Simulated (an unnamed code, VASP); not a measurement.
# Cross-check of GaSe between VASP and the unnamed code, part 2 of 2

One calculation is typed for both programs; each brings its own data sets and cutoff. How far apart do they land?

VASP 6.6.1 and the unnamed code.

So far: Set-up; VASP: G0W0 gap, PBE.

The database entry behind the starting cell differs from later determinations by our own check (a about 0.4 % short), so it need not match the best structure at ambient conditions.

## 3. The unnamed code: G0W0 gap, PBE

Level of this step: the unnamed code beside VASP: G0W0 on Kohn-Sham DFT, plane waves, PBE, G0W0 (unnamed code).

The unnamed code runs on its default PAW (the set named soft_2) files.

The same cell, functional and mesh now go to the unnamed code, which takes its cutoff from its data sets.

Contents of input.yaml:

```yaml
crystal:
  lattice:
    - [3.742, 0.0, 0.0]
    - [-1.871, 3.240667061, 0.0]
    - [0.0, 0.0, 15.919]
  atoms:
    - { symbol: Ga, position: [0.3333333333, 0.6666666667, 0.177] }
    - { symbol: Ga, position: [0.6666666667, 0.3333333333, 0.677] }
    - { symbol: Ga, position: [0.3333333333, 0.6666666667, 0.323] }
    - { symbol: Ga, position: [0.6666666667, 0.3333333333, 0.823] }
    - { symbol: Se, position: [0.3333333333, 0.6666666667, 0.6] }
    - { symbol: Se, position: [0.6666666667, 0.3333333333, 0.1] }
    - { symbol: Se, position: [0.3333333333, 0.6666666667, 0.9] }
    - { symbol: Se, position: [0.6666666667, 0.3333333333, 0.4] }
hamiltonian:
  xc: pbe
  pseudopotentials: { kind: paw }
kpoints:
  mp_grid: { grid: [6, 6, 1] }
scf:
  occupations: { method: fixed }
gw:
  n_empty_bands: 402
  ecut_chi: 100.0
  qp_bands: [v2, c2]
  qp_kpoints: band_edges
  screening: { model: contour_deformation }
```

Run with:

```console
$ dft run input.yaml --threads 4 --pin off --max-ram 9216MiB --backend cpu --events-out ev --progress --plain --runs-dir out
```

Numbers of over 12 decimals in the logs are rounded to 6 here.

Output:

```text
Engine: dft, x86_64-unknown-linux-gnu
Pseudopotentials: kind: paw
Pseudopotential: Ga, paw, valence charge 13, recommended cutoff 420 eV (normal), Ga.paw
Pseudopotential: Se, paw, valence charge 16, recommended cutoff 420 eV (normal), Se.paw
Functional definition: PBE
  parameter kappa = 0.804
  parameter beta = 0.066725
  exchange = pbe_x(kappa = kappa, mu = beta*pi^2/3)
  correlation = pbe_c(beta = beta)
Crystal: 8 atoms, lattice volume = 193.043 Å³
Basis set: ecut = 420 eV, 3797 PW (Γ)
Bands: 70, of which v1, the nominal top of the filled ones, is band 58 counted from 1 (57 counted from 0)
Symmetry: 24 space group operations
Space group: P63/mmc (ITA 194), of the structure as read, at distance tolerance 5.8e-5 Å
k-points: 7 of 36
Non-local potential: Ga, projectors of the file, l = 0: 2, l = 1: 2, l = 2: 3, l = 3: 1
Non-local potential: Se, projectors of the file, l = 0: 2, l = 1: 2, l = 2: 3, l = 3: 1
PAW form: soft (Blöchl's): semilocal exchange-correlation on the pseudo side does not see the compensation charge
PAW one-centre angular grid: Ga, 590 points (default); XC on 64 Gauss nodes
PAW one-centre angular grid: Se, 590 points (default); XC on 64 Gauss nodes
Initial density: superposition of atomic densities (neutral atoms: chi_scale 0, normalization atom), corrected by the library's trained network
Initial wavefunctions: pseudopotential atomic-orbital guess
Functional: x = pbe(κ = 0.804, μ = 0.219515), c = pbe(β = 0.066725)
SCF iter   1: F=—  HF=-37012.803569 eV  |F-HF|=—  |Δ(HF+E_count)|=         —  Δρ=1.38e-3  dr2=4.37e-3  ethr=1.77e-3  ⟨swp⟩=4.6  Hψ=1643  notcnv=0  defer=65
preconditioner: auto → Resta (q_TF=auto, 2.506 Å⁻¹)  ε∞=3.5  [insulator: Δε(μ)=1.216 eV  Ē_g=14.643 eV  n_scr=66 (ndim 8)  ℏωp=23.3 eV  f_vac=0.088  ε∞_Penn≈3.5]
SCF iter   2: F=—  HF=-37012.803067 eV  |F-HF|=—  |Δ(HF+E_count)|=   5.02e-4  Δρ=7.51e-4  dr2=8.07e-4  ethr=3.77e-6  ⟨swp⟩=2.0  Hψ=986  notcnv=0  defer=70
SCF iter   3: F=—  HF=-37012.803281 eV  |F-HF|=—  |Δ(HF+E_count)|=   2.14e-4  Δρ=2.22e-4  dr2=1.27e-4  ethr=6.96e-7  ⟨swp⟩=2.0  Hψ=865  notcnv=0  defer=70
SCF iter   4: F=—  HF=-37012.803285 eV  |F-HF|=—  |Δ(HF+E_count)|=   4.34e-6  Δρ=6.40e-5  dr2=7.42e-6  ethr=1.10e-7  ⟨swp⟩=2.0  Hψ=851  notcnv=0  defer=45
SCF iter   5: F=—  HF=-37012.803295 eV  |F-HF|=—  |Δ(HF+E_count)|=   9.64e-6  Δρ=2.86e-5  dr2=1.30e-6  ethr=6.39e-9  ⟨swp⟩=2.0  Hψ=851  notcnv=0  defer=45
SCF iter   6: F=—  HF=-37012.803295 eV  |F-HF|=—  |Δ(HF+E_count)|=   6.07e-8  Δρ=1.37e-5  dr2=4.29e-7  ethr=1.12e-9  ⟨swp⟩=2.0  Hψ=851  notcnv=0  defer=45
SCF iter   7: F=-37012.803296 eV  HF=-37012.803296 eV  |F-HF|=5.82e-8  |Δ(HF+E_count)|=   4.44e-7  Δρ=3.68e-6  dr2=3.80e-8  ethr=8.62e-11  ⟨swp⟩=7.0  Hψ=2009  notcnv=0
SCF 1 converged in 7 iterations: F = -37012.803296 eV  dr2 = 3.80e-8
  greatest PAW one-centre occupation: 1.000 electrons in one spin orbital (limit 2), on the Se atom at site 6 (counted from 0), in its partial waves of l = 2
NSCF: frozen V_eff on 7 k-points
G₀W₀ screening: q 1/7
G₀W₀ screening: q 2/7 (q-point 6)
G₀W₀ screening: q 3/7 (q-point 2)
G₀W₀ screening: q 4/7 (q-point 3)
G₀W₀ screening: q 5/7
G₀W₀ screening: q 6/7 (q-point 4)
G₀W₀ screening: q 7/7
G₀W₀ self-energy: k 1/6
G₀W₀ self-energy: k 2/6
G₀W₀ self-energy: k 3/6
G₀W₀ self-energy: k 4/6
G₀W₀ self-energy: k 5/6
G₀W₀ self-energy: k 6/6
NSCF: frozen V_eff on 1 k-points
NSCF: frozen V_eff on 1 k-points
[...]
SCF converged after 7 iterations
Free energy (F): -37012.803296 eV
Harris-Foulkes:  -37012.803296 eV  (|F-HF|=5.82e-8)
Internal energy: -37012.803296 eV  (E = F + TS)
E sigma→0 (E₀):  -37012.803296 eV
Fermi energy:    7.414633 eV
--- Per-component energies (eV) ---
  E_band       = -1841.912912
  E_kinetic    = 937.225468
  E_local      = -18706.323391  (includes V_loc(G=0)·N_el)
  E_nonlocal   = -685.383565
  E_hartree    = 9001.443448
  E_xc         = -693.828461
  E_vxc        = -625.261018  (∫ρ·V_xc dr)
  E_paw        = -15598.193369  (= ΣΔE_a)
  E_vpaw       = -765.047988  (= ΣTr[D̂ρ^β])
  E_aug_tail   = -0.002839  (compensation charges beyond the density's cutoff)
  E_ewald      = -11267.740585
  E_smearing   = -0.000000  (= −TS)
  E_closure    = 0.000000  (closes the sum)
  Σ components = -37012.803296   (vs F -37012.803296, Δ=0.00e0)
--- Band table (eV; the first three rows and the last of 7) ---
  k-point 0: bands = [... 54 lower, 6.3693, 6.5103, 6.5103, 7.4146, 8.6277, 9.6476, 9.9227, 9.9996, ... 8 higher]
  k-point 1: bands = [... 54 lower, 5.9794, 6.1622, 6.1901, 7.1028, 9.9121, 9.9692, 10.2520, 10.3147, ... 8 higher]
  k-point 2: bands = [... 54 lower, 5.3698, 5.5844, 5.9159, 6.0501, 8.8338, 9.3222, 9.5523, 9.8161, ... 8 higher]
  k-point 6: bands = [... 54 lower, 5.0995, 5.0995, 5.2586, 5.2586, 8.7612, 9.3640, 10.2668, 10.2668, ... 8 higher]
--- G₀W₀: contour deformation, 7 samples at zero and on the imaginary axis and 1 off it, 36 q-points, 402 empty bands' worth ---
  eigenvalues of the whole cell's RPA ε∞ on this k-mesh (on a slab, of 1 + 4πα/V) = 8.0031, 8.7100, 8.7100; static W/v taken at q = 0 is 0.118950
  gw.qp_kpoints: band_edges: 6 of 7 stored k-points solved, in 1 pass; an edge of the gap read off the rows below is read off those points alone
    valence top: of the k-points left out ik 5 came nearest to being solved in a further pass, in band 58 (counted from 1, as in the quasiparticle table): it holds the edge there only if its correction is more favourable than any solved in that band by at least 1.675 eV; those differ by 0.111 eV
    conduction bottom: of the k-points left out ik 5 came nearest to being solved in a further pass, in band 59 (counted from 1, as in the quasiparticle table): it holds the edge there only if its correction is more favourable than any solved in that band by at least 0.640 eV; those differ by 0.470 eV
    ik  band        ε_KS         Σx   Σc(E_QP)       V_xc       Z   E_QP_lin       E_QP  E_QP is
     0    57      6.5103   -18.3224     1.6931   -16.0983  0.7599     5.9731     5.9794  root
     0    58      7.4146   -17.3458     1.3770   -15.4413  0.7628     6.8815     6.8872  root
     0    59      8.6277   -10.5264    -3.6427   -14.6315  0.7848     9.0940     9.0901  root
     0    60      9.6476   -10.7406    -3.7695   -14.9700  0.7752    10.1118    10.1074  root
     1    57      6.1901   -16.2297     1.6594   -13.9434  0.7574     5.5533     5.5632  root
     1    58      7.1028   -17.1992     1.4377   -15.2208  0.7617     6.5559     6.5622  root
     1    59      9.9121   -10.9553    -3.8420   -15.2920  0.7715    10.4122    10.4068  root
     1    60      9.9692    -7.7696    -3.9036   -11.9257  0.7802    10.2229    10.2217  root
     2    57      5.9159   -16.1982     1.6548   -13.9433  0.7548     5.3064     5.3159  root
     2    58      6.0501   -16.5749     1.6992   -14.2619  0.7554     5.4270     5.4363  root
     2    59      8.8338    -7.5634    -3.5346   -11.2197  0.7869     8.9558     8.9555  root
     2    60      9.3222    -9.6402    -3.6898   -13.7146  0.7783     9.7097     9.7069  root
     3    57      5.3380   -17.7979     2.0737   -15.1096  0.7485     4.7130     4.7233  root
     3    58      5.4977   -16.1736     1.8084   -13.7268  0.7521     4.8483     4.8593  root
     3    59      8.6676    -9.2818    -3.5374   -13.1511  0.7837     9.0014     8.9995  root
     3    60      8.7250    -8.1220    -3.4155   -11.6307  0.7849     8.8183     8.8181  root
     4    57      6.2480   -16.5853     1.6520   -14.3201  0.7578     5.6255     5.6348  root
     4    58      6.4393   -16.8023     1.5994   -14.6243  0.7577     5.8526     5.8607  root
     4    59      9.8797    -8.1161    -3.7276   -12.0252  0.7766    10.0619    10.0613  root
     4    60     10.2425   -10.6982    -3.9803   -15.1974  0.7647    10.7678    10.7613  root
     6    57      5.2586   -17.1684     2.2885   -14.2521  0.7347     4.6176     4.6308  root
     6    58      5.2586   -17.1684     2.2885   -14.2521  0.7347     4.6176     4.6308  root
     6    59      8.7612    -6.9862    -3.3990   -10.4102  0.7859     8.7861     8.7861  root
     6    60      9.3640    -7.8013    -3.5475   -11.4351  0.7782     9.4505     9.4503  root
```

Wall time 2 min (4 threads of Intel Xeon Platinum 8488C (Sapphire Rapids), shared host); peak memory 2.2 GiB; 7.2 min of CPU time.

## 4. Differences

Known differences besides the PAW data sets themselves: the two programs' PAW sets differ in cores and partial waves, which matters most in GW; the data sets hold 116 valence electrons in the unnamed code (default PAW (the set named soft_2) files) and 76 in VASP; the cutoff is 420 eV in the unnamed code and 430 eV in VASP; VASP leaves aspherical gradient terms in its spheres out (LASPH is not set), the unnamed code keeps them; the unnamed code integrates over frequency by contour deformation, VASP on a grid of NOMEGA points. Total energies have different zeros and are not compared.

Both answers:

| quantity | unnamed code | VASP | difference |
| --- | --- | --- | --- |
| G0W0 gap on the mesh (eV) | 1.90 | 1.89 | +0.02 |
| PBE gap under it (eV) | 1.21 | 1.18 | +0.03 |

## 5. Results

```yaml
difference_in_g0w0_gap_on_the_mesh_g0w0_gap_pbe: 0.018 eV
```

The difference in G0W0 gap on the mesh is 0.018 eV (G0W0 gap, PBE), within the 0.15 eV picked in this series as the mark of a large difference. Differences of this kind measure data sets and numerical settings, not the functional's error against experiment.

[Lines on the potential files, build, host, timing and source positions are cut from VASP's logs without a mark.]

[Logs are printed without paths, hosts, clocks, repeated set-up lines and the standing remarks that a program may print on its own settings, such as how far it seeks lower states.]

[Hosts, paths, dates, database ids (printed as entryN), source tags and the programs' standing remarks are cut or masked in the printed files.]
